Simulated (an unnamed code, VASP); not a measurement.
# InSe in two plane-wave programs

Aim: how closely do two programs agree when they are given the same cell, functional and k mesh? The cell is taken from a series of runs on this material, whose earlier steps may have relaxed, scaled, displaced or heated it; both programs get it as it stands.

Program: the unnamed code. Level of theory: plane waves, with VASP 6.6.1 beside it; PBEsol. Results are calculated unless marked as measured.

## 1. The structure

The cell holds 4 atoms: 2 In and 2 Se. Its edges and angles: a = 3.996 Å, b = 4.147 Å, c = 34.100 Å, α = 90.0°, β = 90.0°, γ = 118.8°. Vacuum lies along c.

## 2. VASP: zone-centre phonons, PBEsol

Second derivatives magnify differences that forces hide, and they need a tight electronic threshold.

Lines of VASP's logs that name or quote its potential files are left out.

Input file INCAR:

```
SYSTEM = InSe
PREC = Accurate
ENCUT = 500
EDIFF = 1E-08
NELM = 120
ISMEAR = 0
SIGMA = 0.01
LREAL = .FALSE.
ALGO = Normal
GGA = PS
NBANDS = 25
LORBIT = 11
LWAVE = .FALSE.
LCHARG = .FALSE.
ISIF = 2
LDIPOL = .TRUE.
IDIPOL = 3
DIPOL = 0.5 0.5 0.323
LVHAR = .TRUE.
IBRION = 8
LASPH = .TRUE.
GGA_COMPAT = .FALSE.
EFERMI = MIDGAP
NELMDL = -8
KPAR = 2
```

Input file POSCAR:

```
InSe
1.0
    3.9960860633      0.0000000000      0.0000000000
   -1.9980430317      3.6337476490      0.0000000000
    0.0000000000      0.0000000000     34.0999600000
In Se
2 2
Direct
    0.3359459547      0.6718919095      0.3633363464
    0.3359459547      0.6718919095      0.2818257007
    0.6640540453      0.3281080905      0.3992983161
    0.6640540453      0.3281080905      0.2458637310
```

Input file KPOINTS:

```
Automatic mesh
0
Gamma
9 9 1
0 0 0
```

Potentials, in the order of the species: In_d and Se (PBE family, release 64).

Run with:

```bash
$ mpirun -np 2 vasp_std
```

Numbers of over 12 decimals in the logs are rounded to 6 here.

What it wrote:

```text
[banner, memory and clock lines left out]
running    2 mpi-ranks, on    1 nodes
 distrk:  each k-point on    1 cores,    2 groups
 distr:  one band on    1 cores,    1 groups

 POSCAR found type information on POSCAR InSe
 POSCAR found :  2 types and       4 ions
|                                                                             |
|               ----> ADVICE to this user running VASP <----                  |
|                                                                             |
|     You enforced a specific xc type in the INCAR file but a different       |
|     [... a line on the potential file left out ...]
|     I HOPE YOU KNOW WHAT YOU ARE DOING!                                     |
|                                                                             |

 LDA part: xc-table for (Slater+PW92), standard interpolation
 POSCAR, INCAR and KPOINTS ok, starting setup
 FFT: planning ... GRIDC
 FFT: planning ... GRID_SOFT
 FFT: planning ... GRID
 WAVECAR not read
 entering main loop
       N       E                     dE             d eps       ncg     rms          rms(c)
DAV:   1     0.296966609695E+03    0.29697E+03   -0.14305E+04  1394   0.111E+03
DAV:   2     0.191348623196E+02   -0.27783E+03   -0.27330E+03  1519   0.282E+02
DAV:   3    -0.148491089078E+02   -0.33984E+02   -0.33786E+02  1632   0.123E+02
DAV:   4    -0.159616725161E+02   -0.11126E+01   -0.11112E+01  1499   0.281E+01
DAV:   5    -0.160020685094E+02   -0.40396E-01   -0.40393E-01  1921   0.484E+00
DAV:   6    -0.160030304103E+02   -0.96190E-03   -0.96190E-03  1929   0.660E-01
DAV:   7    -0.160030440157E+02   -0.13605E-04   -0.13605E-04  1914   0.727E-02
DAV:   8    -0.160030444712E+02   -0.45556E-06   -0.45542E-06  1962   0.127E-02    0.616E+00
DAV:   9    -0.155425293710E+02    0.46052E+00   -0.99318E-01  1666   0.168E+01    0.374E+00
DAV:  10    -0.155100274380E+02    0.32502E-01   -0.46065E-01  1807   0.533E+00    0.827E-01
DAV:  11    -0.155046236517E+02    0.54038E-02   -0.47140E-02  1910   0.266E+00    0.538E-01
DAV:  12    -0.155049018582E+02   -0.27821E-03   -0.64255E-03  1386   0.410E-01    0.114E-01
DAV:  13    -0.155048475610E+02    0.54297E-04   -0.48872E-04  1995   0.241E-01    0.652E-02
DAV:  14    -0.155048350305E+02    0.12531E-04   -0.27426E-04  1456   0.880E-02    0.183E-02
[...]
DAV:  24    -0.155050615060E+02   -0.36536E-06   -0.94227E-10  1177   0.245E-04    0.191E-04
DAV:  25    -0.155050627044E+02   -0.11983E-05   -0.19414E-08  1041   0.309E-04    0.632E-05
DAV:  26    -0.155050631761E+02   -0.47173E-06   -0.42781E-09  1133   0.261E-04    0.547E-05
DAV:  27    -0.155050635450E+02   -0.36894E-06   -0.41819E-09   979   0.175E-04    0.463E-05
DAV:  28    -0.155050636216E+02   -0.76591E-07    0.64978E-10  1171   0.119E-04    0.249E-05
DAV:  29    -0.155050636568E+02   -0.35185E-07    0.10360E-09   975   0.874E-05    0.102E-05
DAV:  30    -0.155050636697E+02   -0.12944E-07    0.11326E-09   906   0.507E-05    0.613E-06
DAV:  31    -0.155050636733E+02   -0.35066E-08    0.11681E-09   871   0.371E-05
   1 F= -.15505064E+02 E0= -.15505064E+02  d E =0.000000E+00
 Linear response reoptimize wavefunctions to high precision
DAV:   1    -0.155050636766E+02   -0.33060E-08    0.11826E-09   905   0.233E-05
DAV:   2    -0.155050636765E+02    0.50932E-10    0.11791E-09   796   0.135E-05
DAV:   3    -0.155050636765E+02   -0.10914E-10    0.11696E-09   728   0.869E-06
 Linear response DOF=           6
 Linear response progress:
  Degree of freedom:   1/  6
       N       E                     dE             d eps       ncg     rms          rms(c)
RMM:   1    -0.231359320263E+00   -0.23136E+00   -0.10333E-01  2905   0.434E+00
RMM:   2    -0.233327570528E+00   -0.19683E-02   -0.17455E-02  3258   0.104E+00    0.950E-02
RMM:   3    -0.233429654710E+00   -0.10208E-03   -0.23590E-03  3716   0.341E-01    0.362E-02
RMM:   4    -0.233327601592E+00    0.10205E-03   -0.21397E-04  3774   0.114E-01    0.279E-02
RMM:   5    -0.233310877213E+00    0.16724E-04   -0.34844E-05  3848   0.427E-02    0.708E-03
[...]
RMM:  17    -0.233290833182E+00    0.20187E-08    0.55339E-09  2970   0.222E-05    0.609E-06
 first order change of Fermi-energy  -0.27626E-04
 force on displaced ion       1 direction 1 :  -4.855  -0.001  -0.000
 Linear response progress:
  Degree of freedom:   2/  6
       N       E                     dE             d eps       ncg     rms          rms(c)
RMM:   1    -0.232058262205E+00   -0.23206E+00   -0.10974E-01  1778   0.429E+00
RMM:   2    -0.233992639198E+00   -0.19344E-02   -0.17439E-02  1992   0.102E+00    0.952E-02
RMM:   3    -0.234088108618E+00   -0.95469E-04   -0.22882E-03  2249   0.336E-01    0.377E-02
RMM:   4    -0.233986548801E+00    0.10156E-03   -0.22306E-04  2310   0.115E-01    0.285E-02
RMM:   5    -0.233971831772E+00    0.14717E-04   -0.44061E-05  2345   0.431E-02    0.574E-03
RMM:   6    -0.233959989684E+00    0.11842E-04   -0.12234E-05  2457   0.174E-02    0.224E-03
RMM:   7    -0.233957149640E+00    0.28400E-05   -0.20569E-06  2452   0.595E-03    0.146E-03
RMM:   8    -0.233953584909E+00    0.35647E-05   -0.28467E-06  2321   0.271E-03    0.390E-04
RMM:   9    -0.233954681971E+00   -0.10971E-05   -0.11989E-06  2515   0.119E-03    0.319E-04
RMM:  10    -0.233954813318E+00   -0.13135E-06   -0.42148E-07  2592   0.571E-04    0.236E-04
[...]
RMM:  11    -0.246672077711E+00   -0.11696E-04   -0.40927E-06  2112   0.788E-03    0.310E-03
RMM:  12    -0.246678959697E+00   -0.68820E-05   -0.18357E-06  2355   0.538E-03    0.126E-03
RMM:  13    -0.246681130811E+00   -0.21711E-05   -0.21147E-06  2358   0.277E-03    0.133E-03
RMM:  14    -0.246687007332E+00   -0.58765E-05   -0.11764E-07  2193   0.172E-03    0.803E-04
[...]
RMM:  18    -0.246696108952E+00   -0.13762E-06    0.26750E-07  2222   0.298E-04    0.153E-04
RMM:  19    -0.246696455849E+00   -0.34690E-06    0.11027E-07  2410   0.260E-04    0.734E-05
RMM:  20    -0.246696311799E+00    0.14405E-06   -0.29608E-08  2482   0.132E-04    0.683E-05
RMM:  21    -0.246695857882E+00    0.45392E-06   -0.31665E-08  2343   0.124E-04    0.399E-05
RMM:  22    -0.246695708986E+00    0.14890E-06    0.46797E-08  2427   0.754E-05    0.304E-05
RMM:  23    -0.246695658623E+00    0.50363E-07    0.14318E-08  2413   0.513E-05    0.154E-05
RMM:  24    -0.246695594495E+00    0.64128E-07    0.23359E-08  2431   0.361E-05    0.718E-06
RMM:  25    -0.246695585489E+00    0.90055E-08    0.14384E-08  2396   0.262E-05    0.399E-06
 first order change of Fermi-energy   0.40723E+00
 force on displaced ion       1 direction 3 :  -0.000   0.260  -6.365
 Linear response progress:
  Degree of freedom:   4/  6
       N       E                     dE             d eps       ncg     rms          rms(c)
RMM:   1    -0.820114034873E-01   -0.82011E-01    0.80438E-02  4150   0.147E+00
RMM:   2    -0.797127928601E-01    0.22986E-02   -0.17008E-03  3063   0.500E-01    0.112E-01
RMM:   3    -0.802365387674E-01   -0.52375E-03   -0.10107E-03  3811   0.194E-01    0.462E-02
RMM:   4    -0.804113633744E-01   -0.17482E-03   -0.12228E-04  3762   0.614E-02    0.155E-02
RMM:   5    -0.804768032382E-01   -0.65440E-04   -0.11363E-05  3962   0.208E-02    0.632E-03
RMM:   6    -0.804690469380E-01    0.77563E-05   -0.10938E-06  3912   0.632E-03    0.222E-03
RMM:   7    -0.804700095865E-01   -0.96265E-06   -0.91624E-07  3964   0.223E-03    0.709E-04
RMM:   8    -0.804730252788E-01   -0.30157E-05   -0.81126E-08  3887   0.967E-04    0.247E-04
RMM:   9    -0.804733083601E-01   -0.28308E-06    0.22097E-07  4154   0.357E-04    0.100E-04
RMM:  10    -0.804730879638E-01    0.22040E-06   -0.12300E-07  4079   0.141E-04    0.201E-05
RMM:  11    -0.804731390005E-01   -0.51037E-07   -0.10479E-07  4225   0.566E-05    0.137E-05
RMM:  12    -0.804731456588E-01   -0.66582E-08    0.14015E-08  4162   0.210E-05    0.405E-06
 first order change of Fermi-energy  -0.11900E-03
 force on displaced ion       3 direction 1 :  -4.991  -0.004   0.001
 Linear response progress:
  Degree of freedom:   5/  6
       N       E                     dE             d eps       ncg     rms          rms(c)
RMM:   1    -0.829334622509E-01   -0.82933E-01    0.84111E-02  2495   0.148E+00
RMM:   2    -0.805013184066E-01    0.24321E-02   -0.15258E-03  1877   0.505E-01    0.117E-01
RMM:   3    -0.810593787312E-01   -0.55806E-03   -0.10453E-03  2310   0.199E-01    0.478E-02
RMM:   4    -0.812432942865E-01   -0.18392E-03   -0.14678E-04  2297   0.664E-02    0.155E-02
RMM:   5    -0.813017415045E-01   -0.58447E-04   -0.15372E-05  2424   0.229E-02    0.689E-03
RMM:   6    -0.812913485465E-01    0.10393E-04   -0.16294E-06  2368   0.694E-03    0.212E-03
RMM:   7    -0.812937742005E-01   -0.24257E-05   -0.16369E-07  2422   0.226E-03    0.847E-04
RMM:   8    -0.812964841352E-01   -0.27099E-05   -0.31425E-09  2383   0.102E-03    0.397E-04
RMM:   9    -0.812970092101E-01   -0.52507E-06    0.16030E-07  2424   0.373E-04    0.156E-04
RMM:  10    -0.812969720986E-01    0.37111E-07    0.29905E-08  2580   0.140E-04    0.823E-05
RMM:  11    -0.812970179963E-01   -0.45898E-07   -0.11566E-07  2282   0.603E-05    0.402E-05
RMM:  12    -0.812969529890E-01    0.65007E-07    0.37649E-09  2267   0.305E-05    0.172E-05
RMM:  13    -0.812969679953E-01   -0.15006E-07   -0.83363E-09  2304   0.202E-05    0.236E-05
RMM:  14    -0.812969631442E-01    0.48512E-08    0.11313E-08  2094   0.132E-05    0.511E-06
 first order change of Fermi-energy  -0.90786E-02
 force on displaced ion       3 direction 2 :   0.000  -4.852   0.258
 Linear response progress:
  Degree of freedom:   6/  6
       N       E                     dE             d eps       ncg     rms          rms(c)
RMM:   1    -0.161981180878E+00   -0.16198E+00   -0.94744E-02  2491   0.562E+00
RMM:   2    -0.116309920651E+00    0.45671E-01   -0.17225E-01  1958   0.316E+00    0.241E-01
RMM:   3    -0.103631074967E+00    0.12679E-01   -0.54370E-03  2063   0.124E+00    0.813E-02
RMM:   4    -0.104062317838E+00   -0.43124E-03   -0.61339E-04  2050   0.388E-01    0.433E-02
RMM:   5    -0.104226695332E+00   -0.16438E-03   -0.32936E-04  2293   0.126E-01    0.261E-02
RMM:   6    -0.104264065018E+00   -0.37370E-04   -0.80277E-05  2118   0.607E-02    0.194E-02
RMM:   7    -0.104305730324E+00   -0.41665E-04   -0.53197E-05  2362   0.240E-02    0.187E-02
RMM:   8    -0.104293226173E+00    0.12504E-04   -0.18809E-05  2294   0.627E-03    0.301E-02
RMM:   9    -0.104381022317E+00   -0.87796E-04   -0.15546E-05  2324   0.142E-02    0.393E-03
RMM:  10    -0.104382440112E+00   -0.14178E-05   -0.36912E-06  2227   0.394E-03    0.339E-03
RMM:  11    -0.104396388467E+00   -0.13948E-04   -0.29292E-06  2133   0.198E-03    0.197E-03
RMM:  12    -0.104426368385E+00   -0.29980E-04   -0.18932E-06  2231   0.355E-03    0.444E-03
RMM:  13    -0.104433076617E+00   -0.67082E-05    0.40072E-07  2307   0.103E-03    0.293E-03
RMM:  14    -0.104439716768E+00   -0.66402E-05    0.41090E-07  2098   0.110E-03    0.737E-04
[...]
RMM:  20    -0.104444113600E+00    0.19924E-06   -0.18904E-07  2222   0.973E-05    0.772E-05
RMM:  21    -0.104443805965E+00    0.30763E-06   -0.49499E-08  2417   0.707E-05    0.836E-05
RMM:  22    -0.104443591281E+00    0.21468E-06    0.18688E-08  2374   0.418E-05    0.506E-05
RMM:  23    -0.104443404566E+00    0.18671E-06    0.93648E-09  2352   0.356E-05    0.526E-06
RMM:  24    -0.104443336943E+00    0.67624E-07   -0.18638E-08  2379   0.202E-05    0.125E-05
RMM:  25    -0.104443300668E+00    0.36274E-07   -0.16033E-08  2261   0.145E-05    0.624E-06
RMM:  26    -0.104443284143E+00    0.16525E-07   -0.23621E-08  2166   0.121E-05    0.156E-06
RMM:  27    -0.104443282296E+00    0.18471E-08   -0.37131E-08  1826   0.102E-05    0.131E-06
 first order change of Fermi-energy  -0.31898E+00
 force on displaced ion       3 direction 3 :  -0.000   0.256  -8.106
 Linear response finished
```

## Rerun: the dipole correction in a response run

The input of VASP's phonon run in step 2 combines linear response (IBRION = 8) with the dipole correction (LDIPOL). VASP doesn't warn of that, but in this version the combination can spoil the modes that move atoms along the normal. The modes show it: a free slab can be moved in any direction at no cost, so three of them must be zero, yet only two lie within 10 cm⁻¹ of zero.

The rerun leaves the dipole correction out. Changes to INCAR:

```diff
-LDIPOL = .TRUE.
-IDIPOL = 3
-DIPOL = 0.5 0.5 0.323
-LVHAR = .TRUE.
-KPAR = 2
+KPAR = 8
```

KPAR shares the k points among the ranks. The runs side by side:

| run | LDIPOL |
| --- | --- |
| first run | on |
| rerun | off |
| finite displacements | on |

The modes in cm⁻¹, with imaginary ones negative and each column sorted, so that a row need not be the same vibration throughout:

| no. | first run | rerun | finite displacements |
| --- | --- | --- | --- |
| 1 | -96.5 | -0.2 | -0.1 |
| 2 | -0.1 | -0.1 | -0.1 |
| 3 | -0.1 | -0.1 | 0.0 |
| 4 | 36.0 | 36.0 | 35.7 |
| 5 | 37.2 | 37.2 | 37.0 |
| 6 | 103.4 | 103.3 | 103.2 |
| 7 | 161.8 | 161.5 | 161.5 |
| 8 | 165.5 | 165.5 | 165.5 |
| 9 | 166.5 | 166.5 | 166.4 |
| 10 | 169.3 | 169.3 | 169.3 |
| 11 | 194.1 | 187.9 | 188.1 |
| 12 | 217.2 | 217.2 | 217.1 |

Finite displacements (IBRION = 6) are an independent check, and do work with the dipole correction. Row by row, the rerun and that check differ by at most 0.3 cm⁻¹. The first run was on 2 MPI ranks of Intel Xeon Platinum 8259CL at 2.50GHz (Skylake/Cascade Lake), shared host. The new runs used another build of VASP 6.6.1, on 8 MPI ranks of AMD EPYC (Zen 4) in a virtual machine, shared host.

Row by row, the first run and the rerun differ most at no. 1 (-96.5 against -0.2 cm⁻¹) and no. 11 (194.1 against 187.9 cm⁻¹). These values supersede the first ones. Other numbers and conclusions above still rest on the first settings, and may be off too.

(Part 1 of 2 ends here.)

[Lines on the potential files, build, host, timing and source positions are cut from VASP's logs without a mark.]

[Logs are printed without paths, hosts, clocks, repeated set-up lines and the standing remarks that a program may print on its own settings, such as how far it seeks lower states.]

[Hosts, paths, dates, database ids (printed as entryN), source tags and the programs' standing remarks are cut or masked in the printed files.]

[VASP runs that did not converge can be left out without a line of their own.]
